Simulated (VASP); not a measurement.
# ThCo5: a series over U, part 4 of 4

What does DFT+U do to ThCo5? The start is a cell from a database of measured crystal structures.

VASP 6.6.1, plane waves and PAW; the level of theory is named at each step.

So far, largest spin moment in the PAW sphere (μB): step 2 (series over U, start order fm, U 0, LDA) 0.94; step 3 (series over U, start order AFM, U 0, LDA) 0.573; step 4 (series over U, start order fm, U 1, LDA, DFT+U) 1.49; step 8 (series over U, start order fm, U 4, LDA, DFT+U) 1.61; step 10 (series over U, start order fm, U 5, LDA, DFT+U) 1.75.

### 11. Series over U, start order AFM, U 5

This step: LDA, DFT+U (Co d 5 eV), spin-polarised from a ferrimagnetic start; plane waves and PAW (Th, Co) (VASP 6.6.1).

INCAR

```
SYSTEM = ThCo5
PREC = Accurate
ENCUT = 350
EDIFF = 1E-06
NELM = 150
ISMEAR = 1
SIGMA = 0.1
LREAL = .FALSE.
ALGO = Normal
GGA = CA
NBANDS = 45
ISPIN = 2
MAGMOM = 0 2 -2 2 -2 2
LDAU = .TRUE.
LDAUTYPE = 2
LDAUL = -1 2
LDAUU = 0 5
LDAUJ = 0 0
LDAUPRINT = 1
LASPH = .TRUE.
LMAXMIX = 6
AMIX = 0.2
BMIX = 1E-04
AMIX_MAG = 0.8
BMIX_MAG = 1E-04
LORBIT = 11
LWAVE = .FALSE.
LCHARG = .FALSE.
KPAR = 2
NEDOS = 1200
```

POSCAR

```
ThCo5
1.0
    4.9990000000      0.0000000000      0.0000000000
   -2.4995000000      4.3292609935      0.0000000000
    0.0000000000      0.0000000000      4.0015000000
Th Co
1 5
Direct
    0.0000000000      0.0000000000      0.0000000000
    0.6666666667      0.3333333333      0.0000000000
    0.3333333333      0.6666666667      0.0000000000
    0.0000000000      0.5000000000      0.5000000000
    0.5000000000      0.5000000000      0.5000000000
    0.5000000000      0.0000000000      0.5000000000
```

KPOINTS

```
Automatic mesh
0
Gamma
4 4 4
0 0 0
```

Potentials, in the order of the species: Th and Co (LDA family, release 64).

Launch:

```console
mpirun -np 2 vasp_std
```

Log:

```text
[... set-up lines as in an earlier step ...]
 entering main loop
       N       E                     dE             d eps       ncg     rms          rms(c)
DAV:   1     0.420209344625E+03    0.42021E+03   -0.18548E+04  3780   0.116E+03
DAV:   2     0.160659631056E+02   -0.40414E+03   -0.38103E+03  3822   0.296E+02
DAV:   3    -0.299642734993E+02   -0.46030E+02   -0.43087E+02  4128   0.121E+02
DAV:   4    -0.324618192663E+02   -0.24975E+01   -0.24721E+01  5385   0.254E+01
[...]
DAV:   8    -0.277788538083E+02    0.31021E+01   -0.11110E+01  4808   0.439E+01    0.240E+01
DAV:   9    -0.282702797456E+02   -0.49143E+00   -0.54446E+00  5860   0.307E+01    0.251E+01
DAV:  10    -0.282471397786E+02    0.23140E-01   -0.42375E+00  5861   0.211E+01    0.153E+01
[... 130 further cycles ...]
DAV: 141    -0.293285232166E+02   -0.70566E-02   -0.75360E-02  6201   0.184E+00    0.208E-01
DAV: 142    -0.293264205462E+02    0.21027E-02   -0.75941E-03  5766   0.572E-01    0.147E-01
DAV: 143    -0.293260384688E+02    0.38208E-03   -0.51149E-04  5345   0.123E-01    0.137E-01
DAV: 144    -0.293219914422E+02    0.40470E-02   -0.25766E-02  6177   0.988E-01    0.162E-01
[...]
DAV: 148    -0.293193584608E+02    0.21771E-03   -0.55839E-05  5417   0.745E-02    0.177E-01
DAV: 149    -0.293189681412E+02    0.39032E-03   -0.16154E-04  6654   0.815E-02    0.181E-01
DAV: 150    -0.293200683687E+02   -0.11002E-02   -0.12040E-03  6010   0.224E-01
 [... a notice as in an earlier step ...]

   1 F= -.29320068E+02 E0= -.29320787E+02  d E =0.215533E-02  mag=     1.7682
```

Elapsed: 17 min, on 2 MPI ranks of AMD EPYC 7571, shared host; peak memory 0.36 GiB.

OUTCAR, selected parts (step 11):

```text
atom =   2  type =  2  l = 2

 onsite density matrix

spin component  1

  0.9126  0.0000 -0.0155  0.0000 -0.0005
  0.0000  0.9019  0.0000 -0.0044  0.0000
 -0.0155  0.0000  0.9040  0.0000  0.0090
  0.0000 -0.0044  0.0000  0.9070  0.0000
 -0.0005  0.0000  0.0090  0.0000  0.9120

spin component  2

  0.4256  0.0000  0.2749  0.0000  0.2552
  0.0000  0.6916  0.0000  0.2163  0.0000
  0.2749  0.0000  0.6269  0.0000 -0.1587
  0.0000  0.2163  0.0000  0.4419  0.0000
  0.2552  0.0000 -0.1587  0.0000  0.7203

 occupancies and eigenvectors

  o =  0.0904  v =  0.0000  0.0000  0.0000  0.0000  0.0000  0.7453 -0.0000 -0.5092  0.0000 -0.4303      0.0000  0.0000  0.0000  0.0000  0.0000  0.0000  0.0000  0.0000  0.0000  0.0000
  o =  0.3170  v =  0.0000  0.0000  0.0000  0.0000  0.0000  0.0000  0.5000 -0.0000 -0.8660 -0.0000      0.0000  0.0000  0.0000  0.0000  0.0000  0.0000  0.0000  0.0000  0.0000  0.0000
  o =  0.8147  v =  0.0000  0.0000  0.0000  0.0000  0.0000 -0.4410 -0.0000 -0.8606 -0.0000  0.2546      0.0000  0.0000  0.0000  0.0000  0.0000  0.0000  0.0000  0.0000  0.0000  0.0000
  o =  0.8165  v =  0.0000  0.0000  0.0000  0.0000  0.0000 -0.0000  0.8660 -0.0000  0.5000  0.0000      0.0000  0.0000  0.0000  0.0000  0.0000  0.0000  0.0000  0.0000  0.0000  0.0000
  o =  0.8677  v =  0.0000  0.0000  0.0000  0.0000  0.0000  0.5000  0.0000 -0.0000  0.0000  0.8660      0.0000  0.0000  0.0000  0.0000  0.0000  0.0000  0.0000  0.0000  0.0000  0.0000
  o =  0.8900  v = -0.5342  0.0000 -0.7871  0.0000  0.3084  0.0000  0.0000  0.0000  0.0000  0.0000      0.0000  0.0000  0.0000  0.0000  0.0000  0.0000  0.0000  0.0000  0.0000  0.0000
  o =  0.8993  v = -0.0000  0.8660 -0.0000  0.5000 -0.0000  0.0000  0.0000  0.0000  0.0000  0.0000      0.0000  0.0000  0.0000  0.0000  0.0000  0.0000  0.0000  0.0000  0.0000  0.0000
  o =  0.9095  v = -0.0000  0.5000 -0.0000 -0.8660 -0.0000  0.0000  0.0000  0.0000  0.0000  0.0000      0.0000  0.0000  0.0000  0.0000  0.0000  0.0000  0.0000  0.0000  0.0000  0.0000
  o =  0.9118  v =  0.5000  0.0000 -0.0000 -0.0000  0.8660  0.0000  0.0000  0.0000  0.0000  0.0000      0.0000  0.0000  0.0000  0.0000  0.0000  0.0000  0.0000  0.0000  0.0000  0.0000
  o =  0.9269  v = -0.6817  0.0000  0.6168 -0.0000  0.3936  0.0000  0.0000  0.0000  0.0000  0.0000      0.0000  0.0000  0.0000  0.0000  0.0000  0.0000  0.0000  0.0000  0.0000  0.0000

atom =   3  type =  2  l = 2

 onsite density matrix

spin component  1

  0.4961  0.0000 -0.2979  0.0000  0.2184
  0.0000  0.3069  0.0000 -0.3114  0.0000
 -0.2979  0.0000  0.6330  0.0000  0.1720
  0.0000 -0.3114  0.0000  0.6664  0.0000
  0.2184  0.0000  0.1720  0.0000  0.7483

spin component  2

  0.9225  0.0000  0.0043  0.0000 -0.0074
  0.0000  0.9079  0.0000  0.0149  0.0000
  0.0043  0.0000  0.9180  0.0000 -0.0025
  0.0000  0.0149  0.0000  0.8907  0.0000
 -0.0074  0.0000 -0.0025  0.0000  0.9140

[...]
o =  0.9215  v = -0.9592 -0.0000  0.1605 -0.0000  0.2327  0.0000  0.0000  0.0000  0.0000  0.0000      0.0000  0.0000  0.0000  0.0000  0.0000  0.0000  0.0000  0.0000  0.0000  0.0000
  o =  0.9238  v =  0.2806 -0.0000  0.6392 -0.0000  0.7160  0.0000  0.0000  0.0000  0.0000  0.0000      0.0000  0.0000  0.0000  0.0000  0.0000  0.0000  0.0000  0.0000  0.0000  0.0000
  o =  0.9293  v = -0.0000 -0.8590 -0.0000 -0.5119 -0.0000  0.0000  0.0000  0.0000  0.0000  0.0000      0.0000  0.0000  0.0000  0.0000  0.0000  0.0000  0.0000  0.0000  0.0000  0.0000

 spin component 1
 k-point     1 :       0.0000    0.0000    0.0000
  band No.  band energies     occupation
    ...
     25       7.5101      1.00000
     26       8.1468      1.00000
     27       8.2114      1.00000
     28       8.3201      1.00000
     29       8.6289      1.00002
     30       9.9133     -0.00000
     31       9.9419     -0.00000
     32      10.1517     -0.00000
     33      10.1919     -0.00000
     34      10.4542     -0.00000
    ...

 k-point     2 :       0.2500   -0.0000    0.0000
  band No.  band energies     occupation
    ...
     25       7.5467      1.00000
     26       7.7876      1.00000
     27       8.0918      1.00000
     28       8.1115      1.00000
     29       8.8551      1.02589
     30       9.1894     -0.00234
     31       9.6195     -0.00000
     32       9.9294     -0.00000
     33      10.5518     -0.00000
     34      10.7475     -0.00000
    ...

  Total       -1.3333856     -2.9026751     -3.6990267     -1.3590445      0.0000000      0.0000000
  in kB      -24.6687204    -53.7018541    -68.4350073    -25.1434314      0.0000000      0.0000000
  external PRESSURE =     -48.9351939 kB  Pullay stress =       0.0000000 kB

 POSITION                                       TOTAL-FORCE (eV/Angst)
 -----------------------------------------------------------------------------------
      0.00000      0.00000      0.00000        -0.657760      0.379758      0.000000
      2.49950      1.44309      0.00000         0.476968     -0.275378      0.000000
     -0.00000      2.88617      0.00000         0.629486     -0.363434      0.000000
     -1.24975      2.16463      2.00075        -0.177027     -0.188797      0.000000
      1.24975      2.16463      2.00075        -0.346657      0.200142      0.000000
      2.49950      0.00000      2.00075         0.074989      0.247708      0.000000
 -----------------------------------------------------------------------------------
    total drift:                                0.006381     -0.003684     -0.000000

  FREE ENERGIE OF THE ION-ELECTRON SYSTEM (eV)
  ---------------------------------------------------
  free  energy   TOTEN  =       -29.3200683687 eV

  energy  without entropy=      -29.3222236997  energy(sigma->0) =      -29.32078681

 magnetization (x)
# of ion       s       p       d       f       tot
--------------------------------------------------
    1       -0.000  -0.012  -0.027  -0.033  -0.072
    2        0.003   0.008   1.625   0.000   1.636
    3       -0.024  -0.035  -1.702   0.000  -1.760
    4        0.010  -0.006   1.805   0.000   1.809
    5       -0.025   0.016  -1.571   0.000  -1.580
    6        0.010  -0.006   1.805   0.000   1.809
--------------------------------------------------
tot         -0.026  -0.034   1.935  -0.033   1.842

[... 8 parts as in an earlier step ...]

[... 16 further parts left out ...]
[key lines of the parts left out:]
E-fermi :   8.9558
```

The electronic loop did not meet EDIFF within NELM cycles, so this run is left out of the comparison.

### 12. Summary

This step: DFT+U series, LDA; plane waves and PAW (VASP 6.6.1).

This step runs nothing: it gathers the runs above.

Energies at different U are not comparable. U series, by row:

| U (eV) | J (eV) | LDAUTYPE | start | energy (eV/atom) | mean moment (μB) | gap on the mesh (eV) | pressure (GPa) |
| --- | --- | --- | --- | --- | --- | --- | --- |
| 0 | 0 | - | fm | -8.211 | 0.9352 | 0 | -18.59 |
| 0 | 0 | - | afm | -8.182 | 0.23 | 0 | -20.86 |
| 1 | 0 | 2 | fm | -7.482 | 1.44 | 0 | -15.72 |
| 1 | 0 | 2 | afm | -7.39 | 0.6822 | 0 | -20.6 |
| 3 | 0 | 2 | fm | -6.09 | 1.539 | 0 | -14.52 |
| 4 | 0.9 | 4 | fm | -5.989 | 1.499 | 0 | -15.45 |
| 4 | 0.9 | 4 | afm | -5.906 | 1.47 | 0 | -12.65 |
| 5 | 0 | 2 | fm | -4.915 | 1.659 | 0 | -9.648 |

### 13. What came out

```
U = 0 eV, J = 0 eV, fm start    : mean size of the moments 0.94 μB
U = 0 eV, J = 0 eV, afm start   : mean size of the moments 0.23 μB
U = 1 eV, J = 0 eV, fm start    : mean size of the moments 1.44 μB
U = 1 eV, J = 0 eV, afm start   : mean size of the moments 0.68 μB
U = 3 eV, J = 0 eV, fm start    : mean size of the moments 1.54 μB
U = 4 eV, J = 0.9 eV, fm start  : mean size of the moments 1.50 μB
U = 4 eV, J = 0.9 eV, afm start : mean size of the moments 1.47 μB
U = 5 eV, J = 0 eV, fm start    : mean size of the moments 1.66 μB
```

**Reading.** For the ferromagnetic start without J, from U = 0 to 5 eV the mean moment goes from 0.94 to 1.66 μB, the cell stays metallic, and the pressure goes from -18.6 to -9.6 GPa. A jump between neighbouring rows can also mean that the runs ended in different spin or orbital states. U acts inside the PAW spheres, so the same number means something else in a code with other projectors.

### Getting the failed run to converge

The single point in step 11 didn't reach self-consistency in the 150 steps that NELM allowed. Late in its longest cycle it stood at:

```text
DAV: 148    -0.293193584608E+02    0.21771E-03   -0.55839E-05  5417   0.745E-02    0.177E-01
DAV: 149    -0.293189681412E+02    0.39032E-03   -0.16154E-04  6654   0.815E-02    0.181E-01
DAV: 150    -0.293200683687E+02   -0.11002E-02   -0.12040E-03  6010   0.224E-01
```

VASP says so:

```text
 -----------------------------------------------------------------------------
|                                                                             |
|           W    W    AA    RRRRR   N    N  II  N    N   GGGG   !!!           |
|           W    W   A  A   R    R  NN   N  II  NN   N  G    G  !!!           |
|           W    W  A    A  R    R  N N  N  II  N N  N  G       !!!           |
|           W WW W  AAAAAA  RRRRR   N  N N  II  N  N N  G  GGG   !            |
|           WW  WW  A    A  R   R   N   NN  II  N   NN  G    G                |
|           W    W  A    A  R    R  N    N  II  N    N   GGGG   !!!           |
|                                                                             |
|     The electronic self-consistency was not achieved in the given           |
|     number of steps (NELM). The forces and other quantities evaluated       |
|     might not be reliable so examine the results carefully. If you find     |
|     spurious results, we suggest increasing NELM, if you were close to      |
|     convergence or switching to a different ALGO or adjusting the           |
|     density mixing parameters otherwise.                                    |
|                                                                             |
 -----------------------------------------------------------------------------
```

The first run and the new tries:

| run | outcome | wall time |
| --- | --- | --- |
| first run | not converged after 150 cycles | 17 min |
| the same settings | not converged after 150 cycles | 1.9 min |
| more electronic steps | converged after 203 cycles | 2.5 min |

The first run was on 2 MPI ranks of AMD EPYC 7571, shared host. The new runs used another build of VASP 6.6.1, on 8 MPI ranks of AMD EPYC (Zen 5) in a virtual machine, shared host. The input that worked differs from the first in these lines:

```diff
-NELM = 150
+NELM = 400
-KPAR = 2
+KPAR = 8
```

KPAR shares the k points among the ranks. Started by `mpirun -np 8 vasp_std`, it ends with:

```text
DAV: 201    -0.293132362810E+02   -0.15691E-02   -0.19457E-03  6063   0.251E-01    0.320E-01
DAV: 202    -0.293131012824E+02    0.13500E-03   -0.10037E-04  3951   0.763E-02    0.327E-01
DAV: 203    -0.293131006173E+02    0.66506E-06   -0.30260E-06  3097   0.118E-02
   1 F= -.29313101E+02 E0= -.29313802E+02  d E =0.210503E-02  mag=     1.7221
```

Among its results: energy -29.3138 eV; no gap; pressure -6.29 GPa; moment of the cell 1.722 μB. It met EDIFF with the density's residual, rms(c), still at 0.033, so the density is only roughly settled. The atoms that started with a large moment end with +1.65, -1.77, +1.81, -1.59 and +1.81 μB. A cycle that is hard to converge can have several self-consistent states close together, and this doesn't show that it found the lowest.

[Lines on the potential files, build, host, timing and source positions are cut from VASP's logs without a mark.]

[Logs are printed without paths, hosts, clocks, repeated set-up lines and the standing remarks that a program may print on its own settings, such as how far it seeks lower states.]

[Hosts, paths, dates, database ids (printed as entryN), source tags and the programs' standing remarks are cut or masked in the printed files.]

[In band tables of VASP the shares of atoms and orbitals are scaled to a sum of 1 inside the atoms' spheres.]

[Runs that stopped without an error message from VASP are left out.]
